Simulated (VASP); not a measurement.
# FeIBr in VASP: notebook

Aim: see how the results for FeIBr move with the level of theory and the settings. Levels: PBE, r2SCAN. Tasks: relaxation of cell and atoms, single point.

Program: VASP 6.6.1. These are calculated values, not measurements. Logs are shortened: lines on timing, memory, paths and dates and some standing lists are left out, and cuts for length are marked.

## (1) The cell of the first run

The cell holds a slab with vacuum, 3 atoms: a = 3.434 Å, b = 3.434 Å, c = 18.000 Å, α = 90.00°, β = 90.00°, γ = 120.00°.

## (2) Relaxation of cell and atoms, PBE

Input file INCAR:

```
SYSTEM = FeIBr
  PREC = Accurate
  ENCUT = 600
  EDIFF = 1E-7
  ISMEAR = -1
  SIGMA = 0.02
  LREAL = .False.
  LASPH = .True.
  NELM = 100
  ALGO = Normal
  ISIF = 3
  LWAVE = .False.
  LCHARG = .False.
  LDIPOL = .True.
  IDIPOL = 3
  DIPOL = 0.5 0.5 0.500
  GGA = PE
  IBRION = 2
  NSW = 80
  EDIFFG = -0.005
```

Input file KPOINTS:

```
Automatic mesh
0
Gamma
  12 12 1
  0 0 0
```

Input file POSCAR:

```
FeIBr
1.0
    3.4336685200      0.0000000000      0.0000000000
   -1.7168342600      2.9736441665      0.0000000000
    0.0000000000      0.0000000000     18.0000000000
Fe Br I
1 1 1
Direct
    0.3333333333      0.6666666667      0.5000000000
    0.6666666667      0.3333333333      0.5931266178
    0.6666666667      0.3333333333      0.4068733822
```

Potentials or basis: VASP PAW PBE potentials, release 64 (Fe, Br, I).

Run with:

```console
$ cat potpaw_PBE.64/Fe/POTCAR potpaw_PBE.64/Br/POTCAR potpaw_PBE.64/I/POTCAR > POTCAR
$ mpirun -np 1 vasp_std > vasp.out
```

OUTCAR:

```text
SYSTEM = FeIBr
   PREC = Accurate
   ENCUT = 600
   EDIFF = 1E-7
   ISMEAR = -1
   LREAL = .False.
   LASPH = .True.
   NELM = 100
   ISIF = 3
   GGA = PE
   IBRION = 2
   NSW = 80
   EDIFFG = -0.005

 ion  position               nearest neighbor table
   1  0.333  0.667  0.500-   2 2.60   3 2.60   2 2.60   3 2.60   2 2.60   3 2.60
   2  0.667  0.333  0.593-   1 2.60   1 2.60   1 2.60
   3  0.667  0.333  0.407-   1 2.60   1 2.60   1 2.60

  LATTYP: Found a hexagonal cell.
 ALAT       =     3.4336685200
 C/A-ratio  =     5.2422066647

  Lattice vectors:

 A1 = (   3.4336685200,   0.0000000000,   0.0000000000)
 A2 = (  -1.7168342600,   2.9736441665,   0.0000000000)
 A3 = (   0.0000000000,   0.0000000000,  18.0000000000)

Analysis of symmetry for initial positions (statically):
=====================================================================
 Subroutine PRICEL returns:
 Original cell was already a primitive cell.

 Routine SETGRP: Setting up the symmetry group for a
 hexagonal supercell.

 Subroutine GETGRP returns: Found  6 space group operations
 (whereof  6 operations were pure point group operations)
 out of a pool of 24 trial point group operations.

The static configuration has the point symmetry C_3v.

Analysis of symmetry for dynamics (positions and initial velocities):
=====================================================================
 Subroutine PRICEL returns:
 Original cell was already a primitive cell.

 Routine SETGRP: Setting up the symmetry group for a
 hexagonal supercell.

 Subroutine GETGRP returns: Found  6 space group operations
 (whereof  6 operations were pure point group operations)
 out of a pool of 24 trial point group operations.

The dynamic configuration has the point symmetry C_3v.

 Subroutine INISYM returns: Found  6 space group operations
 (whereof  6 operations are pure point group operations),
 and found     1 'primitive' translations

----------------------------------------------------------------------------------------

                                     Primitive cell

  volume of cell :     183.7892

  direct lattice vectors                    reciprocal lattice vectors
     3.433668520  0.000000000  0.000000000     0.291233704  0.168143857  0.000000000
    -1.716834260  2.973644167  0.000000000     0.000000000  0.336287714  0.000000000
     0.000000000  0.000000000 18.000000000     0.000000000  0.000000000  0.055555556

  length of vectors
     3.433668520  3.433668520 18.000000000     0.336287714  0.336287714  0.055555556

  position of ions in fractional coordinates (direct lattice)
     0.333333333  0.666666667  0.500000000
     0.666666667  0.333333333  0.593126618
     0.666666667  0.333333333  0.406873382

  ion indices of the primitive-cell ions
   primitive index   ion index
                 1           1
                 2           2
                 3           3

----------------------------------------------------------------------------------------

 KPOINTS: Automatic mesh

Automatic generation of k-mesh.
 Grid dimensions read from file:
 generate k-points for:   12   12    1

 Generating k-lattice:

  Cartesian coordinates                     Fractional coordinates (reciprocal lattice)
     0.024269475  0.014011988  0.000000000     0.083333333  0.000000000  0.000000000
     0.000000000  0.028023976  0.000000000     0.000000000  0.083333333  0.000000000
     0.000000000  0.000000000  0.055555556     0.000000000  0.000000000  1.000000000

  Length of vectors
     0.028023976  0.028023976  0.055555556

  Shift w.r.t. Gamma in fractional coordinates (k-lattice)
     0.000000000  0.000000000  0.000000000

 Subroutine IBZKPT returns following result:
 ===========================================

 Found     19 irreducible k-points:

 Following reciprocal coordinates:
            Coordinates               Weight
  0.000000  0.000000  0.000000      1.000000
  0.083333  0.000000  0.000000      6.000000
  0.166667  0.000000  0.000000      6.000000
  0.250000 -0.000000  0.000000      6.000000
  0.333333  0.000000  0.000000      6.000000
  0.416667 -0.000000  0.000000      6.000000
[... 11 lines left out ...]
  0.333333  0.250000  0.000000     12.000000
  0.333333  0.333333  0.000000      2.000000
   k-points           NKPTS =     19   k-points in BZ     NKDIM =     19   number of bands    NBANDS=     15
   number of dos      NEDOS =    301   number of ions     NIONS =      3
   total plane-waves  NPLWV = 112896
   dimension x,y,z NGX =    28 NGY =   28 NGZ =  144
   dimension x,y,z NGXF=    56 NGYF=   56 NGZF=  288
   ions per type =               1   1   1
   NGX,Y,Z   is equivalent  to a cutoff of  13.56, 13.56, 13.30 a.u.
   NGXF,Y,Z  is equivalent  to a cutoff of  27.11, 27.11, 26.60 a.u.
 SYSTEM =  FeIBr
   PREC   = accura    normal or accurate (medium, high low for compatibility)
   ISTART =      0    job   : 0-new  1-cont  2-samecut
   ICHARG =      2    charge: 1-file 2-atom 10-const
   ISPIN  =      1    spin polarized calculation?
   LNONCOLLINEAR =      F non collinear calculations
   LSORBIT =      F    spin-orbit coupling
   LASPH  =      T    aspherical Exc in radial PAW
   ENCUT  =  600.0 eV  44.10 Ry    6.64 a.u.   6.86  6.86 35.95*2*pi/ulx,y,z
   NELM   =    100;   NELMIN=  2; NELMDL= -5     # of ELM steps
   EDIFF  = 0.1E-06   stopping-criterion for ELM
   LREAL  =      F    real-space projection
   EDIFFG = -.5E-02   stopping-criterion for IOM
   NSW    =     80    number of steps for IOM
   IBRION =      2    ionic relax: 0-MD 1-quasi-New 2-CG
   NFREE  =      1    steps in history (QN), initial steepest desc. (CG)
   ISIF   =      3    stress and relaxation
   ISYM   =      2    0-nonsym 1-usesym 2-fastsym
   POTIM  = 0.5000    time-step for ionic-motion
   TEBEG  =    0.0;   TEEND  =   0.0 temperature during run
   PSTRESS=    0.0 pullay stress
   NELECT =      22.0000    total number of electrons
   NUPDOWN=      -1.0000    fix difference up-down
   EMIN   =  10.00;   EMAX   =-10.00  energy-range for DOS
   EFERMI =   0.00;   METHOD = LEGACY
   ISMEAR =    -1;   SIGMA  =   0.02  broadening in eV -4-tet -1-fermi 0-gaus
   EFERMI_NEDOS =   21; number of points for ismear=-14 and -15
   IALGO  =     38    algorithm
   IMIX   =      4    mixing-type and parameters
     AMIX     =   0.40;   BMIX     =  1.00
     AMIX_MAG =   1.60;   BMIX_MAG =  1.00
  volume/ion in A,a.u.               =      61.26       413.42
  Fermi-wavevector in a.u.,A,eV,Ry     =   0.806818  1.524666  8.856792  0.650956
  Thomas-Fermi vector in A             =   1.915322
   LORBIT       =      0    0 simple, 1 ext, 2 COOP (PROOUT), +10 PAW based schemes
   GGA     = PE    functional components
   LHFCALC =     F    Hartree Fock is set to
   AEXX    =    0.0000 exact exchange contribution
   IVDW    =     0    specifies the selected vdW correction
   LEPSILON=     F    determine dielectric tensor
   LRPA    =     F    only Hartree local field effects (RPA)
 conjugate gradient relaxation of ions
 non-spin polarized calculation
  energy-cutoff  :      600.00
  volume of cell :      183.79
 maximum number of plane-waves:      6158
 NGX is ok and might be reduce to    28
   NGX = 13   NGY = 13   NGZ = 71

--------------------------------------- Ionic step        1  -------------------------------------------

 number of electron      22.0000005 magnetization

 Free energy of the ion-electron system (eV)
  ---------------------------------------------------
  ext. energy  EPLUGINS =         0.00000000
  ---------------------------------------------------
  free energy    TOTEN  =       -10.11656360 eV

  energy without entropy =      -10.09846524  energy(sigma->0) =      -10.10751442

------------------------ aborting loop because EDIFF is reached ----------------------------------------

  FORCE on cell =-STRESS in cart. coord.  units (eV):
  Direction    XX          YY          ZZ          XY          YZ          ZX
  --------------------------------------------------------------------------------------
  -------------------------------------------------------------------------------------
  Total        2.2874013      2.2874013     -1.4286995      0.0000000     -0.0000000      0.0000000
  in kB       19.9403640     19.9403640    -12.4546524      0.0000000     -0.0000000      0.0000000
  external PRESSURE =       9.1420252 kB  Pullay stress =       0.0000000 kB
[... 92 lines left out ...]
  FREE ENERGIE OF THE ION-ELECTRON SYSTEM (eV)
  ---------------------------------------------------
  free  energy   TOTEN  =       -10.2953648884 eV

  energy  without entropy=      -10.2783947675  energy(sigma->0) =      -10.28687983

 dipolmoment          -0.000000     -0.000000      0.111981 electrons x Angstroem

[... ionic steps 4 to 17 ...]

--------------------------------------- Ionic step       18  -------------------------------------------

 number of electron      22.0000003 magnetization

------------------------ aborting loop because EDIFF is reached ----------------------------------------

  FORCE on cell =-STRESS in cart. coord.  units (eV):
  Direction    XX          YY          ZZ          XY          YZ          ZX
  --------------------------------------------------------------------------------------
  -------------------------------------------------------------------------------------
  Total       -0.0081713     -0.0081713      0.0073373      0.0000000      0.0000000      0.0000000
  in kB       -0.0663308     -0.0663308      0.0595609      0.0000000      0.0000000      0.0000000
  external PRESSURE =      -0.0243669 kB  Pullay stress =       0.0000000 kB
[... 59 lines left out ...]
  energy  without entropy=      -10.4745281304  energy(sigma->0) =      -10.47454737

--------------------------------------- Ionic step       20  -------------------------------------------

 number of electron      22.0000003 magnetization

 dipolmoment           0.000000      0.000000      0.133112 electrons x Angstroem

 Free energy of the ion-electron system (eV)
  ---------------------------------------------------
  ext. energy  EPLUGINS =         0.00000000
  ---------------------------------------------------
  free energy    TOTEN  =       -10.47457049 eV

  energy without entropy =      -10.47453188  energy(sigma->0) =      -10.47455119

 E-fermi :  -1.0230     XC(G=0):  -4.1597

 val. band max:       -1.1370834262   @ k =   0.3333   0.3333   0.0000
 cond. band min:      -0.8825166423   @ k =   0.3333   0.3333   0.0000
 fundamental gap:      0.2545667839
 Fermi energy:        -1.0230140915

 k-point     1 :       0.0000    0.0000    0.0000
  band No.  band energies     occupation
      1     -16.7643      2.00000
      2     -15.8969      2.00000
      3      -7.2115      2.00000
      4      -4.4423      2.00000
      5      -4.4423      2.00000
      6      -3.6206      2.00000
      7      -3.0277      2.00000
      8      -3.0277      2.00000
      9      -1.9417      2.00000
     10      -1.2843      2.00000
     11      -1.2843      2.00000
     12      -0.1775      0.00000
     13      -0.1775      0.00000
     14       1.7024      0.00000
     15       2.7103      0.00000
[... 309 lines left out ...]
      1     -15.8126      2.00000
      2     -14.9630      2.00000
      3      -7.1263      2.00000
      4      -7.0459      2.00000
      5      -5.8739      2.00000
      6      -4.9303      2.00000
      7      -4.7698      2.00000
      8      -3.4630      2.00000
      9      -2.0265      2.00000
     10      -2.0052      2.00000
     11      -1.1371      1.99335
     12      -0.8825      0.00178
     13      -0.4847      0.00000
     14       2.8343      0.00000
     15       3.0441      0.00000

------------------------ aborting loop because EDIFF is reached ----------------------------------------

 vacuum level on the upper side and lower side of the slab       (xc-potential included)         0.920        -1.130

  FORCE on cell =-STRESS in cart. coord.  units (eV):
  Direction    XX          YY          ZZ          XY          YZ          ZX
  --------------------------------------------------------------------------------------
  -------------------------------------------------------------------------------------
  Total       -0.0009581     -0.0009581     -0.0102781     -0.0000000      0.0000000      0.0000000
  in kB       -0.0077800     -0.0077800     -0.0834601     -0.0000000      0.0000000      0.0000000
  external PRESSURE =      -0.0330067 kB  Pullay stress =       0.0000000 kB

 VOLUME and BASIS-vectors are now :
 -----------------------------------------------------------------------------
  energy-cutoff  :      600.00
  volume of cell :      197.31
      direct lattice vectors                 reciprocal lattice vectors
     3.643441655  0.000000000  0.000000000     0.274465765  0.158462883 -0.000000000
    -1.821720827  3.155313030 -0.000000000    -0.000000000  0.316925766 -0.000000000
     0.000000000  0.000000000 17.162959711    -0.000000000  0.000000000  0.058265009
[... 9 lines left out ...]
  FREE ENERGIE OF THE ION-ELECTRON SYSTEM (eV)
  ---------------------------------------------------
  free  energy   TOTEN  =       -10.4745704948 eV

  energy  without entropy=      -10.4745318778  energy(sigma->0) =      -10.47455119

 reached required accuracy - stopping structural energy minimisation

 vacuum level on the upper side and lower side of the slab         4.433         2.330
```

Run time: 33 min. Hardware: 1 thread of AMD EPYC 7R13, shared host; peak memory 0.38 GiB.

Results:

- Free energy: -10.4746 eV
- Relaxed cell: a = 3.643 Å, b = 3.643 Å, c = 17.163 Å, α = 90.00°, β = 90.00°, γ = 120.00°
- Space group after relaxing (to 0.1 Å): P3m1 (No. 156)
- Energy gained by relaxing: 119.3 meV/atom
- Ionic steps: 20
- Largest force after relaxing: 0.004 eV/Å
- Band gap on the k mesh: 0.25 eV

Forces on the atoms (eV/Å):
```
Fe   0.000  0.000  0.002
Br   0.000  0.000 -0.004
I    0.000  0.000  0.002
```

The path:
| step | energy change (eV) | largest force (eV/Å) | pressure (GPa) | volume (Å³) |
| --- | --- | --- | --- | --- |
| 1 | 0.0000 | 0.4335 | 0.91 | 183.79 |
| 2 | -0.1545 | 0.5496 | 0.07 | 193.02 |
| 3 | -0.1788 | 0.6805 | -0.32 | 198.15 |
| 4 | -0.2308 | 1.0600 | 0.00 | 196.22 |
| 5 | -0.1446 | 1.9717 | 1.53 | 190.23 |
| 6 | -0.2557 | 1.1167 | 0.24 | 194.77 |
| 7 | -0.2520 | 1.2609 | 0.80 | 192.36 |
| 8 | -0.2655 | 1.0581 | 0.44 | 193.77 |
| 9 | -0.2829 | 1.0119 | 0.49 | 193.79 |
| 10 | -0.2968 | 0.9167 | 0.60 | 193.81 |
| 11 | -0.3184 | 0.7203 | 0.43 | 194.87 |
| 12 | -0.3536 | 0.1856 | -0.04 | 198.04 |
| 13 | -0.3562 | 0.0540 | -0.19 | 199.13 |
| 14 | -0.3562 | 0.0500 | -0.20 | 199.23 |
| 15 | -0.3572 | 0.0235 | -0.14 | 198.62 |
| 16 | -0.3580 | 0.0338 | 0.00 | 197.34 |
| 17 | -0.3580 | 0.0310 | 0.00 | 197.40 |
| 18 | -0.3580 | 0.0209 | 0.00 | 197.37 |
| 19 | -0.3580 | 0.0076 | 0.00 | 197.33 |
| 20 | -0.3580 | 0.0044 | 0.00 | 197.31 |

Final structure:
```yaml
crystal:
  lattice:
    - [3.64344, 0.00000, 0.00000]
    - [-1.82172, 3.15531, 0.00000]
    - [0.00000, 0.00000, 17.16296]
  atoms:
    - { symbol: Fe, position: [0.33333, 0.66667, 0.49100] }
    - { symbol: Br, position: [0.66667, 0.33333, 0.59554] }
    - { symbol: I, position: [0.66667, 0.33333, 0.41345] }
```

Caveat: semilocal functionals underestimate gaps, and a narrow one can read as zero; spin-orbit coupling is left out, which moves the levels of the heavy elements; the run has no spin polarisation. Spin polarisation is off, so any magnetic state and its effect on volume and gap are missing.

(Continued in part 2 of 2.)

Follow-up:

There is a fault in the input of one of the VASP runs behind these results (FeIBr, PBE, 12×12×1 mesh). ISIF = 3 relaxes the whole cell, including the vector across the vacuum. That length has no physical value to relax to, so the relaxed volume means nothing, and if the vacuum shrinks the periodic images begin to interact. Only the in-plane vectors should relax.

So the calculation was run again with this line in the INCAR, and nothing else changed:

```
LATTICE_CONSTRAINTS = .TRUE. .TRUE. .FALSE.
```

|  | first run | second run |
| --- | --- | --- |
| length of the vector across the vacuum (Å) | 17.163 | 18.000 |
| relaxed length of the first cell vector (Å) | 3.643 | 3.643 |
| relaxed length of the second cell vector (Å) | 3.643 | 3.643 |
| gap on the k mesh (eV) | 0.25 | 0.25 |

The first run's third vector and volume are artefacts of the relaxation. The in-plane vectors agree to 0.002 Å, so those stand.

Both runs used VASP 6.6.1, the later one in a build with local bug fixes that don't change this comparison. The second took 15 min on one core of an Intel Xeon 6975P-C, on a shared host.
